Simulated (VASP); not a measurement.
# CaO (Lime): a GW gap and what it depends on, part 2 of 3

Aim: test the GW correction to the gap of CaO (Lime). The starting structure is a measured crystal structure from the Crystallography Open Database. Cell and atoms stay as given.

VASP 6.6.1.

Results so far: G0W0 (response cutoff 100 eV, 4×4×4 mesh) 5.82 eV; G0W0 (response cutoff 160 eV, 4×4×4 mesh) 5.95 eV.

## Step 4: G0W0 (response cutoff 240 eV, 4×4×4 mesh)

Level of this step: G0W0 on LDA; plane waves and PAW (Ca_sv_GW, O_GW) (VASP).

It reads the orbitals and their derivatives (WAVECAR and WAVEDER) of a run with the empty bands, which follows a ground-state run; neither is shown.

Input file INCAR:

```
SYSTEM = CaO
PREC = Accurate
ENCUT = 440
ISMEAR = 0
SIGMA = 0.01
LREAL = .FALSE.
GGA = CA
NBANDS = 236
ALGO = EVGW0
NELMGW = 1
ENCUTGW = 240
NOMEGA = 40
PRECFOCK = Fast
NBANDSGW = 16
LWAVE = .FALSE.
LCHARG = .FALSE.
```

Input file POSCAR:

```
CaO
1.0
    0.0000000000      2.4065000000      2.4065000000
    2.4065000000      0.0000000000      2.4065000000
    2.4065000000      2.4065000000      0.0000000000
Ca O
1 1
Direct
    0.0000000000      0.0000000000      0.0000000000
    0.5000000000      0.5000000000      0.5000000000
```

Input file KPOINTS:

```
Automatic mesh
0
Gamma
4 4 4
0 0 0
```

The projector-augmented-wave data sets are Ca_sv_GW and O_GW (LDA family, release 64).

On the command line:

```console
mpirun -np 4 vasp_std
```

The program printed:

```text
[banner, memory and clock lines left out]
running    4 mpi-ranks, on    1 nodes
[...]
|                                                                             |
|           W    W    AA    RRRRR   N    N  II  N    N   GGGG   !!!           |
|           W    W   A  A   R    R  NN   N  II  NN   N  G    G  !!!           |
|           W    W  A    A  R    R  N N  N  II  N N  N  G       !!!           |
|           W WW W  AAAAAA  RRRRR   N  N N  II  N  N N  G  GGG   !            |
|           WW  WW  A    A  R   R   N   NN  II  N   NN  G    G                |
|           W    W  A    A  R    R  N    N  II  N    N   GGGG   !!!           |
|                                                                             |
|     The default for ENCUTGWSOFT is different in this version of VASP.       |
|     please manually set ENCUTGWSOFT =240 in the INCAR file.                 |
|                                                                             |

 LDA part: xc-table for (Slater(with rela. corr.)+CA(PZ))
[...]
total number of BLAS operations        615.47 Gflops
NQ=   4    0.2500    0.2500    0.0000,
|.........|.........|.........|.........|.........|.........|.........|.........
 performed       1799000 updates of chi_q(r,r)
 total number of BLAS operations        840.14 Gflops
NQ=   5    0.5000    0.2500    0.0000,
|.........|.........|.........|.........|.........|.........|.........|.........
 performed       2485000 updates of chi_q(r,r)
 total number of BLAS operations       1146.06 Gflops
NQ=   6   -0.2500    0.2500    0.0000,
|.........|.........|.........|.........|.........|.........|.........|.........
 performed       3096000 updates of chi_q(r,r)
 total number of BLAS operations       1422.97 Gflops
NQ=   7    0.5000    0.5000    0.0000,
|.........|.........|.........|.........|.........|.........|.........|.........
 performed       3495000 updates of chi_q(r,r)
 total number of BLAS operations       1580.53 Gflops
NQ=   8   -0.2500    0.5000    0.2500,
|.........|.........|.........|.........|.........|.........|.........|.........
 performed       4015000 updates of chi_q(r,r)
 total number of BLAS operations       1789.44 Gflops
 resolving degeneracies of screened two electron integrals

 calculate QP shifts <psi_nk| G(iteration)W_0 |psi_nk>: iteration 1
 entering main loop
[key lines of the parts left out:]
E-fermi :   5.9252
```

Run time: 52 s. Hardware: 4 MPI ranks of AMD EPYC 9R14 (Zen 4), shared host; peak memory 0.79 GiB.

Parts of OUTCAR (step 4):

```text
 QP shifts <psi_nk| G(iteration)W_0 |psi_nk>: iteration 1
 for sc-GW calculations column KS-energies equals QP-energies in previous step
 and V_xc(KS)=  KS-energies - (<T + V_ion + V_H > + <T+V_H+V_ion>^1  + <V_x>^1)
 k-point   1 :       0.0000    0.0000    0.0000
  band No.  KS-energies  QP-energies   sigma(KS)   V_xc(KS)     V^pw_x(r,r')   Z            occupation Imag(sigma)
    ...
      5     -10.9975     -13.0579     -21.9666     -18.8384     -30.4150       0.6586       2.0000       1.1183
      6       4.1893       3.2178     -20.5515     -19.2427     -24.3853       0.7422       2.0000       0.2677
      7       4.1893       3.2178     -20.5515     -19.2427     -24.3853       0.7422       2.0000       0.2677
      8       4.1893       3.2178     -20.5515     -19.2427     -24.3853       0.7422       2.0000       0.2677
      9       8.7294       9.6896     -10.2522     -11.4254      -6.3087       0.8184       0.0000      -0.1594
     10      10.2932      12.4633     -11.2539     -13.9611      -6.4900       0.8016       0.0000      -0.2269
     11      10.2932      12.4633     -11.2539     -13.9611      -6.4900       0.8016       0.0000      -0.2269
     12      10.2932      12.4633     -11.2539     -13.9611      -6.4900       0.8016       0.0000      -0.2269
    ...

[... 1 part as in an earlier step ...]

[... 2 further parts left out ...]
[key lines of the parts left out:]
E-fermi :   5.9252
```

G0W0 (response cutoff 240 eV, 4×4×4 mesh): the quasiparticle gap on this mesh is 6.063 eV, +2.591 eV from the LDA gap on the same points, with 236 bands.

## Step 5: GW0 with iterated eigenvalues (response cutoff 160 eV, 4×4×4 mesh)

It reads the orbitals and their derivatives (WAVECAR and WAVEDER) of a run with the empty bands, which follows a ground-state run; neither is shown.

INCAR: that of step 4 with these lines changed.

```diff
@@ -7,6 +7,6 @@
 GGA = CA
-NBANDS = 236
+NBANDS = 132
 ALGO = EVGW0
-NELMGW = 1
-ENCUTGW = 240
+NELMGW = 4
+ENCUTGW = 160
 NOMEGA = 40
```

POSCAR is that of step 4.

KPOINTS is that of step 4.

On the command line:

```console
mpirun -np 4 vasp_std
```

The program printed:

```text
[banner, memory and clock lines left out]
running    4 mpi-ranks, on    1 nodes
[...]
[... a notice as in an earlier step ...]

 LDA part: xc-table for (Slater(with rela. corr.)+CA(PZ))
 , standard interpolation
 found WAVECAR, reading the header
 POSCAR, INCAR and KPOINTS ok, starting setup
[...]
reading WAVECAR
 the WAVECAR file was read successfully
 initial charge from wavefunction
 available memory per node:     29.36 GB, setting MAXMEM to     30061

 The Fermi energy was updated, please check that it is located mid-gap
 values below the HOMO (VB) or above the LUMO (CB) will cause erroneous energies
 E-fermi :   5.9252

 calculate exact exchange contribution
 the WAVEDER file was read successfully
energies w=
    0.000    0.000    1.558    0.000    3.107    0.000    4.638    0.000
    6.146    0.000    7.624    0.000    9.071    0.000   10.486    0.000
   11.870    0.000   13.225    0.000   14.557    0.000   15.870    0.000
[...]
total number of BLAS operations         95.03 Gflops
NQ=   4    0.2500    0.2500    0.0000,
|.........|.........|.........|.........|.........|.........|.........|.........
 performed        991000 updates of chi_q(r,r)
 total number of BLAS operations        135.11 Gflops
NQ=   5    0.5000    0.2500    0.0000,
|.........|.........|.........|.........|.........|.........|.........|.........
 performed       1371000 updates of chi_q(r,r)
 total number of BLAS operations        181.90 Gflops
NQ=   6   -0.2500    0.2500    0.0000,
|.........|.........|.........|.........|.........|.........|.........|.........
 performed       1709000 updates of chi_q(r,r)
 total number of BLAS operations        230.48 Gflops
NQ=   7    0.5000    0.5000    0.0000,
|.........|.........|.........|.........|.........|.........|.........|.........
 performed       1928000 updates of chi_q(r,r)
 total number of BLAS operations        254.16 Gflops
NQ=   8   -0.2500    0.5000    0.2500,
|.........|.........|.........|.........|.........|.........|.........|.........
 performed       2215000 updates of chi_q(r,r)
 total number of BLAS operations        285.10 Gflops
 resolving degeneracies of screened two electron integrals

 calculate QP shifts <psi_nk| G(iteration)W_0 |psi_nk>: iteration 4
 entering main loop
```

The job ended after 87 s (4 MPI ranks; peak memory 0.54 GiB; 5.7 min of CPU time).

OUTCAR, selected parts (step 5):

```text
 QP shifts <psi_nk| G(iteration)W_0 |psi_nk>: iteration 2
 k-point   1 :       0.0000    0.0000    0.0000
  band No. old QP-enery  QP-energies   sigma(KS)   T+V_ion+V_H  V^pw_x(r,r')   Z            occupation Imag(sigma)
    ...
      5     -12.9152     -13.4685     -21.5939       7.8409     -30.4150       0.6603       2.0000       1.1681
      6       3.3834       3.2220     -20.2648      23.4320     -24.3853       0.7467       2.0000       0.2631
      7       3.3834       3.2220     -20.2648      23.4320     -24.3853       0.7467       2.0000       0.2631
      8       3.3834       3.2220     -20.2648      23.4320     -24.3853       0.7467       2.0000       0.2631
      9       9.7539       9.9362     -10.1797      20.1548      -6.3087       0.8240       0.0000      -0.1631
     10      12.5349      12.8929     -11.2684      24.2543      -6.4900       0.7938       0.0000      -0.2385
     11      12.5349      12.8929     -11.2684      24.2543      -6.4900       0.7938       0.0000      -0.2385
     12      12.5349      12.8929     -11.2684      24.2543      -6.4900       0.7938       0.0000      -0.2385
    ...

 QP shifts <psi_nk| G(iteration)W_0 |psi_nk>: iteration 3
 k-point   1 :       0.0000    0.0000    0.0000
  band No. old QP-enery  QP-energies   sigma(KS)   T+V_ion+V_H  V^pw_x(r,r')   Z            occupation Imag(sigma)
    ...
      5     -13.4685     -13.6099     -21.5240       7.8409     -30.4150       0.6586       2.0000       1.2045
      6       3.2220       3.1874     -20.2563      23.4320     -24.3853       0.7477       2.0000       0.2634
      7       3.2220       3.1874     -20.2563      23.4320     -24.3853       0.7477       2.0000       0.2634
      8       3.2220       3.1874     -20.2563      23.4320     -24.3853       0.7477       2.0000       0.2634
      9       9.9362       9.9665     -10.1819      20.1548      -6.3087       0.8251       0.0000      -0.1622
     10      12.8929      12.9511     -11.2882      24.2543      -6.4900       0.7957       0.0000      -0.2398
     11      12.8929      12.9511     -11.2882      24.2543      -6.4900       0.7957       0.0000      -0.2398
     12      12.8929      12.9511     -11.2882      24.2543      -6.4900       0.7957       0.0000      -0.2398
    ...

 QP shifts <psi_nk| G(iteration)W_0 |psi_nk>: iteration 4
 k-point   1 :       0.0000    0.0000    0.0000
  band No. old QP-enery  QP-energies   sigma(KS)   T+V_ion+V_H  V^pw_x(r,r')   Z            occupation Imag(sigma)
    ...
      5     -13.6099     -13.6457     -21.5051       7.8409     -30.4150       0.6586       2.0000       1.2157
      6       3.1874       3.1797     -20.2549      23.4320     -24.3853       0.7477       2.0000       0.2634
      7       3.1874       3.1797     -20.2549      23.4320     -24.3853       0.7477       2.0000       0.2634
      8       3.1874       3.1797     -20.2549      23.4320     -24.3853       0.7477       2.0000       0.2634
      9       9.9665       9.9711     -10.1827      20.1548      -6.3087       0.8250       0.0000      -0.1620
     10      12.9511      12.9603     -11.2916      24.2543      -6.4900       0.7955       0.0000      -0.2406
     11      12.9511      12.9603     -11.2916      24.2543      -6.4900       0.7955       0.0000      -0.2406
     12      12.9511      12.9603     -11.2916      24.2543      -6.4900       0.7955       0.0000      -0.2406
    ...

[... 3 parts as in an earlier step ...]

[... 1 further part left out ...]
[key lines of the parts left out:]
E-fermi :   5.9252
```

GW0 with iterated eigenvalues (response cutoff 160 eV, 4×4×4 mesh): the quasiparticle gap on this mesh is 6.476 eV, +3.005 eV from the LDA gap on the same points, with 132 bands.

## Step 6: G0W0 (response cutoff 100 eV, 5×5×5 mesh)

It reads the orbitals and their derivatives (WAVECAR and WAVEDER) of a run with the empty bands, which follows a ground-state run; neither is shown.

INCAR: that of step 5 with these lines changed.

```diff
@@ -7,6 +7,6 @@
 GGA = CA
-NBANDS = 132
+NBANDS = 64
 ALGO = EVGW0
-NELMGW = 4
-ENCUTGW = 160
+NELMGW = 1
+ENCUTGW = 100
 NOMEGA = 40
```

POSCAR is that of step 5.

Input file KPOINTS:

```
Automatic mesh
0
Gamma
5 5 5
0 0 0
```

On the command line:

```console
mpirun -np 4 vasp_std
```

The program printed:

```text
[banner, memory and clock lines left out]
running    4 mpi-ranks, on    1 nodes
[...]
[... a notice as in an earlier step ...]

 LDA part: xc-table for (Slater(with rela. corr.)+CA(PZ))
 , standard interpolation
 found WAVECAR, reading the header
 POSCAR, INCAR and KPOINTS ok, starting setup
[...]
reading WAVECAR
 the WAVECAR file was read successfully
 initial charge from wavefunction
 available memory per node:     29.38 GB, setting MAXMEM to     30085

 The Fermi energy was updated, please check that it is located mid-gap
 values below the HOMO (VB) or above the LUMO (CB) will cause erroneous energies
 E-fermi :   6.0142

 calculate exact exchange contribution
 the WAVEDER file was read successfully
energies w=
    0.000    0.000    1.560    0.000    3.111    0.000    4.644    0.000
    6.153    0.000    7.633    0.000    9.082    0.000   10.498    0.000
   11.884    0.000   13.241    0.000   14.574    0.000   15.888    0.000
[...]
total number of BLAS operations         37.46 Gflops
NQ=   6   -0.4000    0.2000    0.0000,
|.........|.........|.........|.........|.........|.........|.........|.........
 performed       1548000 updates of chi_q(r,r)
 total number of BLAS operations         48.71 Gflops
NQ=   7   -0.2000    0.2000    0.0000,
|.........|.........|.........|.........|.........|.........|.........|.........
 performed       1834000 updates of chi_q(r,r)
 total number of BLAS operations         57.23 Gflops
NQ=   8    0.4000    0.4000    0.0000,
|.........|.........|.........|.........|.........|.........|.........|.........
 performed       2058000 updates of chi_q(r,r)
 total number of BLAS operations         64.59 Gflops
NQ=   9   -0.4000    0.4000    0.0000,
|.........|.........|.........|.........|.........|.........|.........|.........
 performed       2344000 updates of chi_q(r,r)
 total number of BLAS operations         72.83 Gflops
NQ=  10   -0.4000    0.4000    0.2000,
|.........|.........|.........|.........|.........|.........|.........|.........
 performed       2691000 updates of chi_q(r,r)
 total number of BLAS operations         83.17 Gflops
 resolving degeneracies of screened two electron integrals

 calculate QP shifts <psi_nk| G(iteration)W_0 |psi_nk>: iteration 1
 entering main loop
```

It took 27 s on 4 MPI ranks; peak memory 0.52 GiB.

From OUTCAR (step 6):

```text
 QP shifts <psi_nk| G(iteration)W_0 |psi_nk>: iteration 1
 for sc-GW calculations column KS-energies equals QP-energies in previous step
 and V_xc(KS)=  KS-energies - (<T + V_ion + V_H > + <T+V_H+V_ion>^1  + <V_x>^1)
 k-point   1 :       0.0000    0.0000    0.0000
  band No.  KS-energies  QP-energies   sigma(KS)   V_xc(KS)     V^pw_x(r,r')   Z            occupation Imag(sigma)
    ...
      5     -11.0034     -12.8745     -21.6227     -18.8383     -30.4155       0.6720       2.0000       1.1034
      6       4.1833       3.6117     -20.0065     -19.2425     -24.3371       0.7480       2.0000       0.2586
      7       4.1833       3.6117     -20.0065     -19.2425     -24.3371       0.7480       2.0000       0.2586
      8       4.1833       3.6117     -20.0065     -19.2425     -24.3371       0.7480       2.0000       0.2586
      9       8.7280       9.7934     -10.1261     -11.4257      -6.3662       0.8197       0.0000      -0.1644
     10      10.2939      12.6771     -10.9866     -13.9613      -6.5060       0.8011       0.0000      -0.2231
     11      10.2939      12.6771     -10.9866     -13.9613      -6.5060       0.8011       0.0000      -0.2231
     12      10.2939      12.6771     -10.9866     -13.9613      -6.5060       0.8011       0.0000      -0.2231
    ...

[... 1 part as in an earlier step ...]

[... 2 further parts left out ...]
[key lines of the parts left out:]
E-fermi :   6.0142
```

G0W0 (response cutoff 100 eV, 5×5×5 mesh): the quasiparticle gap on this mesh is 6.042 eV, +2.381 eV from the LDA gap on the same points, with 64 bands.

## Correction: the frequency grid was too coarse

VASP gave no warning about it, but the frequency grid of the run of step 5 is coarse. The input set NOMEGA = 40 and nothing else about the grid, which reaches 319 eV with a spacing of 1.42 eV near 10 eV. A coarse grid also brings a wide broadening, because the default CSHIFT goes as OMEGAMAX/NOMEGA, and that shifts the quasiparticle levels.

The cure is more frequencies, with the end of the grid's dense part (OMEGAMAX) set by hand. CSHIFT is fixed as well, or the broadening would change with every grid. After a fresh ground state and empty bands, the GW step runs with these changes:

```diff
-NOMEGA = 40
+NOMEGA = 384
+MAXMEM = 1400
+OMEGAMAX = 30
+CSHIFT = 0.2
```

MAXMEM only caps each rank's memory. Started by `mpirun -np 6 vasp_std`, it gives these band edges in OUTCAR:

```text
 k-point   1 :       0.0000    0.0000    0.0000
  band No. old QP-enery  QP-energies   sigma(KS)   T+V_ion+V_H  V^pw_x(r,r')   Z            occupation Imag(sigma)
    ...
      8       3.2264       3.2195     -20.2148      23.4320     -24.3853       0.7517       2.0000       0.0443
    ...
 k-point   7 :       0.5000    0.5000    0.0000
  band No. old QP-enery  QP-energies   sigma(KS)   T+V_ion+V_H  V^pw_x(r,r')   Z            occupation Imag(sigma)
    ...
      9       9.6006       9.6078      -9.7770      19.3862      -5.5636       0.8276       0.0000      -0.0383
```

All runs of the test:

| run | NOMEGA | OMEGAMAX (eV) | CSHIFT (eV) | spacing near 10 eV (eV) | gap (eV) | wall time |
| --- | --- | --- | --- | --- | --- | --- |
| first run | 40 | default | default | 1.42 | 6.476 | 87 s |
| the same again | 40 | default | default | 1.42 | 6.479 | 47 s |
| test | 192 | 30 | 0.4 | 0.30 | 6.410 | 63 s |
| test | 192 | 30 | 0.2 | 0.30 | 6.393 | 60 s |
| rerun | 384 | 30 | 0.2 | 0.15 | 6.388 | 78 s |

Doubling the grid from 192 to 384 points moves the gap by 5 meV. Halving the broadening from 0.4 to 0.2 eV moves it by 17 meV. The rerun is thus converged in the frequency integration to about 0.02 eV. The first run was on 4 MPI ranks of AMD EPYC 9R14 (Zen 4), shared host. The new runs used another build of VASP 6.6.1, on 6 MPI ranks of AMD EPYC (Zen 5) in a virtual machine, shared host.

Each of these GW runs was repeated in this way:

| run | first gap (eV) | rerun (eV) | change (eV) | direct gap (eV) | NOMEGA | last doubling (eV) | wall time, on various hosts |
| --- | --- | --- | --- | --- | --- | --- | --- |
| G0W0 on LDA, 64 bands, ENCUTGW 100 eV, 4×4×4 mesh | 5.824 | 5.757 | -0.067 | 6.184 → 6.119 | 40 → 384 | -0.007 | 10 s (4 ranks) → 18 s (4 ranks) |
| G0W0 on LDA, 132 bands, ENCUTGW 160 eV, 4×4×4 mesh | 5.947 | 5.879 | -0.068 | 6.370 → 6.305 | 40 → 384 | -0.009 | 23 s (4 ranks) → 45 s (4 ranks) |
| evGW0 on LDA, 132 bands, ENCUTGW 160 eV, 4×4×4 mesh (step 5) | 6.476 | 6.388 | -0.088 | 6.791 → 6.712 | 40 → 384 | -0.005 | 87 s (4 ranks) → 78 s (6 ranks) |
| G0W0 on LDA, 236 bands, ENCUTGW 240 eV, 4×4×4 mesh (step 4) | 6.063 | 5.996 | -0.067 | 6.472 → 6.406 | 40 → 384 | -0.006 | 52 s (4 ranks) → 85 s (8 ranks) |
| G0W0 on LDA, 64 bands, ENCUTGW 100 eV, 5×5×5 mesh (step 6) | 6.042 | 5.991 | -0.052 | 6.182 → 6.126 | 40 → 384 | +0.005 | 27 s (4 ranks) → 20 s (8 ranks) |

The coarse grids put every gap too high, by 0.05 to 0.09 eV. The reruns' values replace them. The error isn't the same in every run: differences between these gaps change by up to 0.04 eV, so comparisons between the runs should be read from the reruns too. Anything else that rests on VASP's first quasiparticle levels still carries the first grid's error. Convergence in the bands, the response cutoff and the k mesh is a separate matter, which this test doesn't settle.

(Continued in part 3 of 3.)

[Lines on the potential files, build, host, timing and source positions are cut from VASP's logs without a mark.]

[Logs are printed without paths, hosts, clocks, repeated set-up lines and the standing remarks that a program may print on its own settings, such as how far it seeks lower states.]

[Hosts, paths, dates, database ids (printed as entryN), source tags and the programs' standing remarks are cut or masked in the printed files.]
